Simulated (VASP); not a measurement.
# HoRh2: fixed spin moments, part 2 of 3

What does it cost to change the moment of HoRh2? The start is a cell from a database of measured crystal structures.

VASP 6.6.1, plane waves and PAW; the level of theory is named at each step.

Still holding for the runs below: The k-mesh is coarse for a metal. Without U or exact exchange the f electrons of Ho come out too delocalised, which can shrink the cell and pin f bands at the Fermi level.

So far: The starting structure; Free moment.

## Step 3: Fixed spin moment, fixed moment 0

This step: PBEsol, spin-polarised, total moment fixed; plane waves and PAW (Ho, Rh_pv) (VASP 6.6.1).

NUPDOWN fixes the difference of up and down electrons.

Input file INCAR:

```
SYSTEM = HoRh2
PREC = Accurate
ENCUT = 420
EDIFF = 1E-06
NELM = 150
ISMEAR = 1
SIGMA = 0.05
LREAL = .FALSE.
ALGO = Normal
GGA = PS
NBANDS = 72
ISPIN = 2
MAGMOM = 0 0 0 0 0 0
LASPH = .TRUE.
LMAXMIX = 6
AMIX = 0.2
BMIX = 1E-04
AMIX_MAG = 0.8
BMIX_MAG = 1E-04
LORBIT = 11
LWAVE = .FALSE.
LCHARG = .FALSE.
KPAR = 2
NUPDOWN = 0
```

Input file POSCAR:

```
HoRh2
1.0
    0.0000000000      3.7125000000      3.7125000000
    3.7125000000      0.0000000000      3.7125000000
    3.7125000000      3.7125000000      0.0000000000
Ho Rh
2 4
Direct
    0.7500000000      0.7500000000      0.7500000000
    0.5000000000      0.5000000000      0.5000000000
    0.1250000000      0.6250000000      0.1250000000
    0.1250000000      0.1250000000      0.6250000000
    0.6250000000      0.1250000000      0.1250000000
    0.1250000000      0.1250000000      0.1250000000
```

Input file KPOINTS:

```
Automatic mesh
0
Gamma
6 6 6
0 0 0
```

The projector-augmented-wave data sets are Ho and Rh_pv (PBE family, release 64).

Command:

```
$ mpirun -np 2 vasp_std
```

Output:

```text
[banner, memory and clock lines left out]
running    2 mpi-ranks, on    1 nodes
 distrk:  each k-point on    1 cores,    2 groups
 distr:  one band on    1 cores,    1 groups

 POSCAR found type information on POSCAR HoRh
 POSCAR found :  2 types and       6 ions
 [... a notice as in an earlier step ...]

 LDA part: xc-table for (Slater+PW92), standard interpolation
 POSCAR, INCAR and KPOINTS ok, starting setup
 FFT: planning ... GRIDC
 FFT: planning ... GRID_SOFT
 FFT: planning ... GRID
 WAVECAR not read
 entering main loop
       N       E                     dE             d eps       ncg     rms          rms(c)
DAV:   1     0.100857589642E+04    0.10086E+04   -0.40424E+04  7752   0.579E+03
DAV:   2     0.101714938997E+03   -0.90686E+03   -0.84493E+03  7728   0.111E+03
DAV:   3    -0.289748389790E+02   -0.13069E+03   -0.11947E+03  6512   0.223E+02
DAV:   4    -0.444278962135E+02   -0.15453E+02   -0.14728E+02  7744   0.606E+01
DAV:   5    -0.478656269134E+02   -0.34377E+01   -0.32922E+01  9192   0.221E+01    0.713E+01
DAV:   6    -0.496115273447E+02   -0.17459E+01   -0.36810E+01  7816   0.467E+01    0.567E+01
DAV:   7    -0.628101115069E+02   -0.13199E+02   -0.17188E+01  6712   0.986E+01    0.771E+01
DAV:   8    -0.458569451345E+02    0.16953E+02   -0.41354E+00  6984   0.105E+02    0.289E+01
DAV:   9    -0.459723356539E+02   -0.11539E+00   -0.30732E+01  7560   0.505E+01    0.263E+01
DAV:  10    -0.496314389065E+02   -0.36591E+01   -0.71224E+00  7240   0.517E+01    0.416E+01
DAV:  11    -0.492599324817E+02    0.37151E+00   -0.67615E-01  7696   0.525E+00    0.416E+01
DAV:  12    -0.480508077038E+02    0.12091E+01   -0.99288E-02  8696   0.858E+00    0.405E+01
DAV:  13    -0.451670772379E+02    0.28837E+01   -0.75516E+00  6872   0.353E+01    0.840E+00
DAV:  14    -0.453346018236E+02   -0.16752E+00   -0.43193E-01  7856   0.695E+00    0.885E+00
DAV:  15    -0.454969063349E+02   -0.16230E+00   -0.23363E-01  8864   0.482E+00    0.632E+00
DAV:  16    -0.456625332336E+02   -0.16563E+00   -0.78804E-02  8752   0.497E+00    0.523E+00
DAV:  17    -0.457046504322E+02   -0.42117E-01   -0.26736E-02  8592   0.368E+00    0.485E+00
DAV:  18    -0.457091149704E+02   -0.44645E-02   -0.26195E-02  8904   0.153E+00    0.472E+00
DAV:  19    -0.456601441696E+02    0.48971E-01   -0.19011E-02  8624   0.254E+00    0.415E+00
DAV:  20    -0.456513414673E+02    0.88027E-02   -0.61737E-03  8784   0.793E-01    0.414E+00
DAV:  21    -0.456262348967E+02    0.25107E-01   -0.15614E-02  8160   0.230E+00    0.391E+00
DAV:  22    -0.456336083886E+02   -0.73735E-02   -0.53262E-02  7824   0.356E+00    0.373E+00
DAV:  23    -0.456484472179E+02   -0.14839E-01   -0.39862E-02  8168   0.261E+00    0.305E+00
DAV:  24    -0.456317439488E+02    0.16703E-01   -0.56102E-02  8248   0.265E+00    0.214E+00
DAV:  25    -0.456261814955E+02    0.55625E-02   -0.18549E-02  8032   0.183E+00    0.221E+00
DAV:  26    -0.456498841211E+02   -0.23703E-01   -0.76370E-02  7920   0.248E+00    0.208E+00
DAV:  27    -0.456517048910E+02   -0.18208E-02   -0.33758E-02  8184   0.241E+00    0.204E+00
DAV:  28    -0.456508095281E+02    0.89536E-03   -0.32294E-02  8216   0.239E+00    0.204E+00
DAV:  29    -0.456593824021E+02   -0.85729E-02   -0.13679E-02  7888   0.285E+00    0.156E+00
DAV:  30    -0.456806440950E+02   -0.21262E-01   -0.39888E-01  7656   0.749E+00    0.216E+00
[...]
DAV:  34    -0.456818509562E+02   -0.11064E-02   -0.59473E-03  8584   0.934E-01    0.862E-01
DAV:  35    -0.456807946472E+02    0.10563E-02   -0.81152E-03  8256   0.137E+00    0.313E-01
DAV:  36    -0.456806241201E+02    0.17053E-03   -0.41147E-03  8120   0.828E-01    0.227E-01
DAV:  37    -0.456807038850E+02   -0.79765E-04   -0.12840E-03  8872   0.499E-01    0.236E-01
DAV:  38    -0.456807917666E+02   -0.87882E-04   -0.22011E-04  9048   0.108E-01    0.231E-01
DAV:  39    -0.456806977218E+02    0.94045E-04   -0.61705E-04  7664   0.243E-01    0.118E-01
DAV:  40    -0.456807453501E+02   -0.47628E-04   -0.25766E-04  6352   0.175E-01    0.169E-01
DAV:  41    -0.456807088685E+02    0.36482E-04   -0.23975E-04  5536   0.154E-01    0.716E-02
DAV:  42    -0.456807050716E+02    0.37969E-05   -0.10430E-05  5704   0.641E-02    0.681E-02
DAV:  43    -0.456807037816E+02    0.12900E-05   -0.54816E-05  4560   0.660E-02    0.432E-02
DAV:  44    -0.456807052807E+02   -0.14991E-05   -0.53577E-06  5184   0.157E-02    0.260E-02
DAV:  45    -0.456807055795E+02   -0.29878E-06   -0.98931E-07  3312   0.179E-02
   1 F= -.45680706E+02 E0= -.45680277E+02  d E =-.128640E-02  mag=     0.0000
```

Elapsed: 5.5 min, on 2 MPI ranks of Intel Xeon Platinum 8488C (Sapphire Rapids), shared host; peak memory 0.64 GiB.

From OUTCAR (step 3):

```text
 Found     16 irreducible k-points:

   NELECT =     102.0000    total number of electrons

 E-fermi :   7.4021

 spin component 1
 k-point     1 :       0.0000    0.0000    0.0000
  band No.  band energies     occupation
    ...
     44       7.1854      1.00000
     45       7.7472      0.89760
     46       7.7472      0.89757
     47       7.7473      0.89652
     48       7.7588      0.75588
     49       7.7945      0.19271
     50       7.7945      0.19271
     51       7.8228     -0.02056
     52       7.8228     -0.02057
     53       7.8229     -0.02083
    ...

 k-point     2 :       0.1667    0.0000    0.0000
  band No.  band energies     occupation
    ...
     46       7.5785      1.00000
     47       7.6196      1.00005
     48       7.7067      1.03311
     49       7.7633      0.68868
     50       7.7634      0.68754
     51       7.7972      0.15902
     52       7.8850     -0.00390
     53       7.8851     -0.00388
     54       7.8870     -0.00336
     55       8.2834     -0.00000
    ...

 k-point     3 :       0.3333    0.0000    0.0000
  band No.  band energies     occupation
    ...
     47       7.2130      1.00000
     48       7.5930      1.00000
     49       7.7300      1.01073
     50       7.7301      1.01044
     51       7.7651      0.66010
     52       7.8205     -0.01381
     53       7.8784     -0.00628
     54       7.8785     -0.00625
     55       7.9861     -0.00000
     56       8.9853      0.00000
    ...

 k-point     4 :       0.5000    0.0000    0.0000
  band No.  band energies     occupation
    ...
     47       7.2238      1.00000
     48       7.5546      1.00000
     49       7.7114      1.03518
     50       7.7115      1.03520
     51       7.7427      0.93802
     52       7.8241     -0.02377
     53       7.9156     -0.00025
     54       7.9156     -0.00025
     55       7.9555     -0.00000
     56       8.9852      0.00000
    ...

  Total       -0.6503720     -0.6503720     -0.6503720      0.0000000      0.0000000      0.0000000
  in kB      -10.1822326    -10.1822326    -10.1822326      0.0000000      0.0000000      0.0000000
  external PRESSURE =     -10.1822326 kB  Pullay stress =       0.0000000 kB

 POSITION                                       TOTAL-FORCE (eV/Angst)
 -----------------------------------------------------------------------------------
      5.56875      5.56875      5.56875        -0.000000     -0.000000     -0.000000
      3.71250      3.71250      3.71250         0.000000      0.000000      0.000000
      2.78437      0.92812      2.78437         0.000000     -0.000000      0.000000
      2.78437      2.78437      0.92812         0.000000     -0.000000      0.000000
      0.92812      2.78437      2.78437         0.000000     -0.000000      0.000000
      0.92812      0.92812      0.92812         0.000000     -0.000000      0.000000
 -----------------------------------------------------------------------------------
    total drift:                                0.000000      0.000000      0.000000

  FREE ENERGIE OF THE ION-ELECTRON SYSTEM (eV)
  ---------------------------------------------------
  free  energy   TOTEN  =       -45.6807055795 eV

  energy  without entropy=      -45.6794191840  energy(sigma->0) =      -45.68027678

 total charge
# of ion       s       p       d       f       tot
--------------------------------------------------
    1        2.087   5.737   0.457  10.344  18.626
    2        2.087   5.737   0.457  10.344  18.626
    3        0.459   6.253   7.155   0.000  13.867
    4        0.459   6.253   7.155   0.000  13.867
    5        0.459   6.253   7.155   0.000  13.867
    6        0.459   6.253   7.155   0.000  13.867
--------------------------------------------------
tot          6.011  36.484  29.534  20.689  92.718

 magnetization (x)
# of ion       s       p       d       f       tot
--------------------------------------------------
    1        0.000   0.003  -0.001  -0.651  -0.649
    2        0.000   0.003  -0.001  -0.651  -0.649
    3        0.003   0.010   0.300   0.000   0.313
    4        0.003   0.010   0.300   0.000   0.313
    5        0.003   0.010   0.300   0.000   0.313
    6        0.003   0.010   0.300   0.000   0.313
--------------------------------------------------
tot          0.012   0.046   1.199  -1.301  -0.044

[... 9 parts as in an earlier step ...]

[... 9 further parts left out ...]
```

This step gave:

| Quantity | Value |
| --- | --- |
| electronic cycles | 45 |
| free energy (TOTEN) | -45.68 eV |
| energy at zero smearing | -45.68 eV |

Spin moment in the PAW sphere by atom:

```csv
atom,spin moment in the PAW sphere (μB)
Ho1,-0.649
Ho2,-0.649
Rh3,0.313
Rh4,0.313
Rh5,0.313
Rh6,0.313
```

Energy at zero smearing: -45.68028 eV.

The run ends at a pressure of -1.02 GPa.

## Step 4: Fixed spin moment, fixed moment 1.63

Changes to INCAR since step 3:

```diff
@@ -12,3 +12,3 @@
 ISPIN = 2
-MAGMOM = 0 0 0 0 0 0
+MAGMOM = 0.81 0.81 0 0 0 0
 LASPH = .TRUE.
@@ -23,2 +23,2 @@
 KPAR = 2
-NUPDOWN = 0
+NUPDOWN = 1.63
```

POSCAR is that of step 3.

KPOINTS is that of step 3.

Command:

```
$ mpirun -np 2 vasp_std
```

Output:

```text
[... set-up lines as in an earlier step ...]
 entering main loop
       N       E                     dE             d eps       ncg     rms          rms(c)
DAV:   1     0.100763652948E+04    0.10076E+04   -0.40149E+04  7776   0.575E+03
DAV:   2     0.102143502207E+03   -0.90549E+03   -0.84211E+03  7688   0.111E+03
DAV:   3    -0.285640958870E+02   -0.13071E+03   -0.11905E+03  6432   0.225E+02
DAV:   4    -0.445488949453E+02   -0.15985E+02   -0.15245E+02  7688   0.617E+01
DAV:   5    -0.480781008180E+02   -0.35292E+01   -0.33740E+01  9144   0.226E+01    0.735E+01
DAV:   6    -0.495958138784E+02   -0.15177E+01   -0.31672E+01  7872   0.442E+01    0.551E+01
DAV:   7    -0.649912097079E+02   -0.15395E+02   -0.14939E+01  6680   0.107E+02    0.850E+01
DAV:   8    -0.485022988180E+02    0.16489E+02   -0.37970E+00  7504   0.938E+01    0.411E+01
DAV:   9    -0.468872239955E+02    0.16151E+01   -0.36582E+01  7048   0.772E+01    0.285E+01
DAV:  10    -0.458839338949E+02    0.10033E+01   -0.37204E+00  7368   0.568E+01    0.190E+01
DAV:  11    -0.484675365208E+02   -0.25836E+01   -0.68786E+00  7688   0.351E+01    0.256E+01
DAV:  12    -0.482037576205E+02    0.26378E+00   -0.63687E-01  8440   0.946E+00    0.233E+01
DAV:  13    -0.482628196180E+02   -0.59062E-01   -0.65923E-02  8760   0.127E+00    0.233E+01
DAV:  14    -0.485544900525E+02   -0.29167E+00   -0.20729E-02  7840   0.207E+00    0.244E+01
DAV:  15    -0.486726608049E+02   -0.11817E+00   -0.51082E-02  7664   0.458E+00    0.223E+01
DAV:  16    -0.479362476737E+02    0.73641E+00   -0.18719E+00  6384   0.316E+01    0.162E+01
DAV:  17    -0.475942600941E+02    0.34199E+00   -0.77501E-01  8408   0.140E+01    0.126E+01
DAV:  18    -0.475674265916E+02    0.26834E-01   -0.94675E-02  8144   0.216E+00    0.120E+01
DAV:  19    -0.475387641499E+02    0.28662E-01   -0.13219E-02  8720   0.129E+00    0.114E+01
DAV:  20    -0.475388901343E+02   -0.12598E-03   -0.51430E-03  8176   0.177E-01    0.112E+01
DAV:  21    -0.475185836929E+02    0.20306E-01   -0.39850E-03  6776   0.958E-01    0.109E+01
DAV:  22    -0.475064018179E+02    0.12182E-01   -0.29214E-02  7184   0.241E+00    0.947E+00
DAV:  23    -0.473680940361E+02    0.13831E+00   -0.96780E-02  6760   0.727E+00    0.842E+00
DAV:  24    -0.473449611605E+02    0.23133E-01   -0.13344E-02  8392   0.174E+00    0.844E+00
DAV:  25    -0.472855084267E+02    0.59453E-01   -0.32851E-02  7560   0.607E+00    0.795E+00
DAV:  26    -0.472877747178E+02   -0.22663E-02   -0.64075E-03  7952   0.859E-01    0.773E+00
DAV:  27    -0.473089805035E+02   -0.21206E-01   -0.41079E-03  7672   0.188E+00    0.694E+00
DAV:  28    -0.473081612718E+02    0.81923E-03   -0.99569E-04  7616   0.536E-01    0.648E+00
DAV:  29    -0.473043370403E+02    0.38242E-02   -0.31166E-03  6792   0.157E+00    0.533E+00
DAV:  30    -0.473058961691E+02   -0.15591E-02   -0.10357E-03  8160   0.380E-01    0.485E+00
DAV:  31    -0.472982938560E+02    0.76023E-02   -0.12581E-03  7688   0.125E+00    0.423E+00
DAV:  32    -0.472952689420E+02    0.30249E-02   -0.71739E-04  8416   0.656E-01    0.338E+00
DAV:  33    -0.472928918532E+02    0.23771E-02   -0.71871E-04  8464   0.959E-01    0.257E+00
DAV:  34    -0.472916466624E+02    0.12452E-02   -0.10752E-03  8464   0.902E-01    0.195E+00
DAV:  35    -0.472914827966E+02    0.16387E-03   -0.32954E-04  8560   0.206E-01    0.208E+00
DAV:  36    -0.472912124704E+02    0.27033E-03   -0.17885E-04  8144   0.396E-01    0.246E+00
DAV:  37    -0.472911620878E+02    0.50383E-04   -0.89247E-05  7672   0.230E-01    0.273E+00
DAV:  38    -0.472910862847E+02    0.75803E-04   -0.46896E-05  7832   0.956E-02    0.288E+00
DAV:  39    -0.472910998209E+02   -0.13536E-04   -0.27416E-05  6432   0.337E-02    0.281E+00
DAV:  40    -0.472911364887E+02   -0.36668E-04   -0.18155E-05  7144   0.797E-02    0.249E+00
DAV:  41    -0.472911403768E+02   -0.38881E-05   -0.46650E-06  5400   0.113E-02    0.245E+00
DAV:  42    -0.472911405391E+02   -0.16226E-06   -0.22637E-07  2960   0.733E-03
   1 F= -.47291141E+02 E0= -.47291620E+02  d E =0.143905E-02  mag=     1.6300
```

Elapsed: 5.4 min, on 2 MPI ranks; peak memory 0.64 GiB; 9.6 min of CPU time.

OUTCAR, selected parts (step 4):

```text
 Found     16 irreducible k-points:

   NELECT =     102.0000    total number of electrons

 E-fermi :   8.5000

 spin component 1
 k-point     1 :       0.0000    0.0000    0.0000
  band No.  band energies     occupation
    ...
     40       6.5631      1.00000
     41       6.6927      1.00000
     42       6.7103      1.00000
     43       6.7104      1.00000
     44       6.7104      1.00000
     45       7.1463     -0.02258
     46       7.1463     -0.02257
     47       7.1463     -0.02257
     48       7.1715     -0.00541
     49       7.1715     -0.00541
    ...

 k-point     2 :       0.1667    0.0000    0.0000
  band No.  band energies     occupation
    ...
     45       6.7436      1.00000
     46       6.7436      1.00000
     47       6.9151      1.00009
     48       6.9151      1.00009
     49       6.9521      1.00301
     50       7.1425     -0.02605
     51       7.2075     -0.00023
     52       7.2075     -0.00023
     53       7.9190     -0.00000
     54       7.9190     -0.00000
    ...

 k-point     3 :       0.3333    0.0000    0.0000
  band No.  band energies     occupation
    ...
     46       6.6807      1.00000
     47       6.6915      1.00000
     48       6.6916      1.00000
     49       6.7601      1.00000
     50       6.8805      1.00000
     51       7.1354     -0.03200
     52       7.2327     -0.00001
     53       7.2327     -0.00001
     54       7.5116     -0.00000
     55       7.5116     -0.00000
    ...

 k-point     4 :       0.5000    0.0000    0.0000
  band No.  band energies     occupation
    ...
     46       6.6535      1.00000
     47       6.6820      1.00000
     48       6.6821      1.00000
     49       6.7041      1.00000
     50       6.7552      1.00000
     51       7.1319     -0.03414
     52       7.1354     -0.03198
     53       7.1355     -0.03197
     54       7.4946     -0.00000
     55       7.4946     -0.00000
    ...

  Total        2.3951182      2.3951182      2.3951182     -0.0000000      0.0000000      0.0000000
  in kB       37.4980032     37.4980032     37.4980032     -0.0000000      0.0000000      0.0000000
  external PRESSURE =      37.4980032 kB  Pullay stress =       0.0000000 kB

 POSITION                                       TOTAL-FORCE (eV/Angst)
 -----------------------------------------------------------------------------------
      5.56875      5.56875      5.56875        -0.000000     -0.000000     -0.000000
      3.71250      3.71250      3.71250         0.000000      0.000000      0.000000
      2.78437      0.92812      2.78437        -0.000000      0.000000     -0.000000
      2.78437      2.78437      0.92812        -0.000000      0.000000     -0.000000
      0.92812      2.78437      2.78437        -0.000000      0.000000     -0.000000
      0.92812      0.92812      0.92812        -0.000000      0.000000     -0.000000
 -----------------------------------------------------------------------------------
    total drift:                               -0.000000      0.000000     -0.000000

  FREE ENERGIE OF THE ION-ELECTRON SYSTEM (eV)
  ---------------------------------------------------
  free  energy   TOTEN  =       -47.2911405391 eV

  energy  without entropy=      -47.2925795873  energy(sigma->0) =      -47.29162022

 total charge
# of ion       s       p       d       f       tot
--------------------------------------------------
    1        2.093   5.741   0.462  10.355  18.652
    2        2.093   5.741   0.462  10.355  18.652
    3        0.464   6.275   7.100   0.000  13.838
    4        0.464   6.275   7.100   0.000  13.838
    5        0.464   6.275   7.100   0.000  13.838
    6        0.464   6.275   7.100   0.000  13.838
--------------------------------------------------
tot          6.042  36.582  29.323  20.710  92.656

 magnetization (x)
# of ion       s       p       d       f       tot
--------------------------------------------------
    1       -0.005  -0.023  -0.023   2.991   2.941
    2       -0.005  -0.023  -0.023   2.991   2.941
    3       -0.014  -0.047  -0.922   0.000  -0.983
    4       -0.014  -0.047  -0.922   0.000  -0.983
    5       -0.014  -0.047  -0.922   0.000  -0.983
    6       -0.014  -0.047  -0.922   0.000  -0.983
--------------------------------------------------
tot         -0.064  -0.234  -3.733   5.981   1.951

[... 9 parts as in an earlier step ...]

[... 9 further parts left out ...]
```

This step gave:

```
electronic cycles                                 : 42
free energy (TOTEN)                               : -47.29 eV
energy at zero smearing                           : -47.29 eV
moment of the cell, from the last line of the log : 1.63 μB
```

Spin moment in the PAW sphere by atom:

```csv
atom,spin moment in the PAW sphere (μB)
Ho1,2.94
Ho2,2.94
Rh3,-0.98
Rh4,-0.98
Rh5,-0.98
Rh6,-0.98
```

EDIFF was met while the residual of the charge density, rms(c), still stood at 0.2, so the density had not settled and the numbers of this run are doubtful.

Energy at zero smearing: -47.29162 eV.

## A fault in the set-up: the electronic cycle stopped too early

The electronic cycle of the single point in step 4 ended like this:

```text
DAV:  40    -0.472911364887E+02   -0.36668E-04   -0.18155E-05  7144   0.797E-02    0.249E+00
DAV:  41    -0.472911403768E+02   -0.38881E-05   -0.46650E-06  5400   0.113E-02    0.245E+00
DAV:  42    -0.472911405391E+02   -0.16226E-06   -0.22637E-07  2960   0.733E-03
```

It met EDIFF = 1e-06 eV while the density's residual, rms(c) in the last column, was still 0.24. EDIFF only tests the change in energy from one step to the next, and that can pause while the density is still moving.

The rerun has a tighter EDIFF. Changes to INCAR:

```diff
-EDIFF = 1E-06
+EDIFF = 1E-09
-NELM = 150
+NELM = 300
-KPAR = 2
+KPAR = 4
```

KPAR shares the k points among the ranks. Started by `mpirun -np 4 vasp_std`, it ends with:

```text
DAV:  90    -0.472910782154E+02    0.13824E-08   -0.37273E-10  2832   0.174E-04    0.187E-04
DAV:  91    -0.472910782172E+02   -0.18263E-08   -0.11925E-10  2680   0.162E-04    0.169E-04
DAV:  92    -0.472910782166E+02    0.60390E-09   -0.15268E-10  2656   0.123E-04
   1 F= -.47291078E+02 E0= -.47291579E+02  d E =0.150153E-02  mag=     1.6300
```

Before and after:

| run | EDIFF (eV) | last rms(c) | energy (eV) | pressure (GPa) | moment of the cell (μB) | largest atomic moment (μB) | wall time |
| --- | --- | --- | --- | --- | --- | --- | --- |
| first run | 1e-06 | 2.4e-01 | -47.2916 | 3.75 | 1.630 | 2.941 | 5.4 min |
| the same again | 1e-06 | 7.5e-03 | -47.2916 | 4.40 | 1.630 | 2.946 | 5.3 min |
| test | 1e-08 | 3.8e-04 | -47.2916 | 4.36 | 1.630 | 2.947 | 5.8 min |
| rerun | 1e-09 | 1.7e-05 | -47.2916 | 4.36 | 1.630 | 2.947 | 5.6 min |

The last two rows agree within 0.0001 eV, 0.01 GPa and 0.001 μB, so these results are converged in this setting to about that. The first run was on 2 MPI ranks of Intel Xeon Platinum 8488C (Sapphire Rapids), shared host. The new runs used another build of VASP 6.6.1, on 4 MPI ranks of AMD EPYC (Zen 4) in a virtual machine, shared host.

The pressure goes from 3.75 to 4.36 GPa. An open f shell has many self-consistent states close together, and a small change of settings can tip a run from one into another. So part of these changes can be a change of state, and no run here is shown to hold the lowest.

(Continued in part 3 of 3.)

[Lines on the potential files, build, host, timing and source positions are cut from VASP's logs without a mark.]

[Logs are printed without paths, hosts, clocks, repeated set-up lines and the standing remarks that a program may print on its own settings, such as how far it seeks lower states.]

[Hosts, paths, dates, database ids (printed as entryN), source tags and the programs' standing remarks are cut or masked in the printed files.]

[In band tables of VASP the shares of atoms and orbitals are scaled to a sum of 1 inside the atoms' spheres.]

[Runs that stopped without an error message from VASP are left out.]
